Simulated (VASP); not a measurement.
Wanted: the native input for a VASP 6.6.1 run.

```yaml
Task: relaxation of cell and atoms
Functional: PBE
Potentials_or_basis: VASP PAW PBE potentials, release 64 (Si, Ge_d)
Cutoff: 600 eV
k_mesh: 6 × 6 × 2
Occupations: gaussian, width 0.1 eV
Spin: no spin polarisation
Dipole_correction: no
Further_INCAR_settings: ALGO = Normal; EDIFF = 1e-06; IBRION = 2; EDIFFG = -0.04; NSW = 90; ISIF = 3
```

The structure of Si3Ge lies in POSCAR:

```
Si3Ge
1.0
    3.2088792900      0.0000000000      0.0000000000
   -1.6044396400      2.7789709800      0.0000000000
    0.0000000000      0.0000000000      7.5762546500
Si Ge
3 1
Direct
    0.0000000000      0.0000000000      0.5000000000
    0.0000000000      0.0000000000      0.7048046000
    0.0000000000      0.0000000000      0.2951954000
    0.0000000000      0.0000000000      0.0000000000
```

The cell was built by a generator and needn't be a form met in nature.

The cell isn't the ideal one: random cell by space group and Wyckoff sites (P6/mmm, No. 191).

The input as run:

INCAR

```
PREC = Accurate
ENCUT = 600
EDIFF = 1E-6
ISMEAR = 0
SIGMA = 0.1
LREAL = False
LASPH = True
NELM = 100
ALGO = Normal
ISIF = 3
LWAVE = False
LCHARG = False
GGA = PE
IBRION = 2
NSW = 90
EDIFFG = -0.04
```

KPOINTS

```
Automatic mesh
0
Gamma
  6 6 2
```

Potentials or basis: VASP PAW PBE potentials, release 64 (Si, Ge_d).

Launch:

```console
$ cat potpaw_PBE.64/Si/POTCAR potpaw_PBE.64/Ge_d/POTCAR > POTCAR
$ mpirun -np 1 vasp_std > vasp.out
```

It gave:

```json
{"Relaxed volume": "16.48 Å³/atom", "Relaxed cell": "a = 2.655 Å, b = 2.655 Å, c = 10.798 Å, α = 90.00°, β = 90.00°, γ = 120.00°", "Space group after relaxing (to 0.05 Å)": "P6/mmm (No. 191)", "Energy gained by relaxing": "4639.8 meV/atom", "Ionic steps": "37", "Pressure after relaxing": "0.2 GPa", "Largest force after relaxing": "0.027 eV/Å"}
```

Caveat: the k mesh is coarse (spacing up to 0.41 Å⁻¹), so the values aren't converged.

Wall time 11 min on 1 thread of Intel(R) Xeon(R) Platinum 8559C (Emerald Rapids), with other jobs on the host, peak memory 0.23 GiB.

Follow-up:

There is a warning in the output of the VASP run above:

```
Your highest band is occupied at some k-points! Unless you are
performing a calculation for an insulator or semiconductor, without
unoccupied bands, you have included TOO FEW BANDS!! Please increase
the parameter NBANDS in file INCAR to ensure that the highest band
is unoccupied at all k-points. It is always recommended to include
a few unoccupied bands to accelerate the convergence of
molecular-dynamics runs (even for insulators or semiconductors),
since the presence of unoccupied bands improves wavefunction
prediction and helps to suppress 'band-crossings'.
```

With 17 bands the highest one wasn't always empty. A run without an empty band can't tell whether further states should be occupied, and if they should, its results are off.

So the calculation was run again with this line in the INCAR, all else as before:

```
NBANDS = 24
```

The warning no longer appears.

|  | first run | second run |
| --- | --- | --- |
| energy per atom, σ → 0 (eV) | -4.8317 | -4.8371 |
| relaxed length of the first cell vector (Å) | 2.655 | 2.662 |
| relaxed length of the third cell vector (Å) | 10.798 | 10.712 |

With the change the energy per atom falls by 0.0054 eV. As far as this setting goes, the second run's values are the better ones. But the second run ends far from its input cell, whose plane waves it kept, so it should be relaxed again from there. The other settings and the input cell are as before, and weren't tested.

Both runs used VASP 6.6.1, the later one in a build with local bug fixes that don't change this comparison. The second took 14 min on one core of an Intel Xeon Platinum 8259CL, on a shared host.
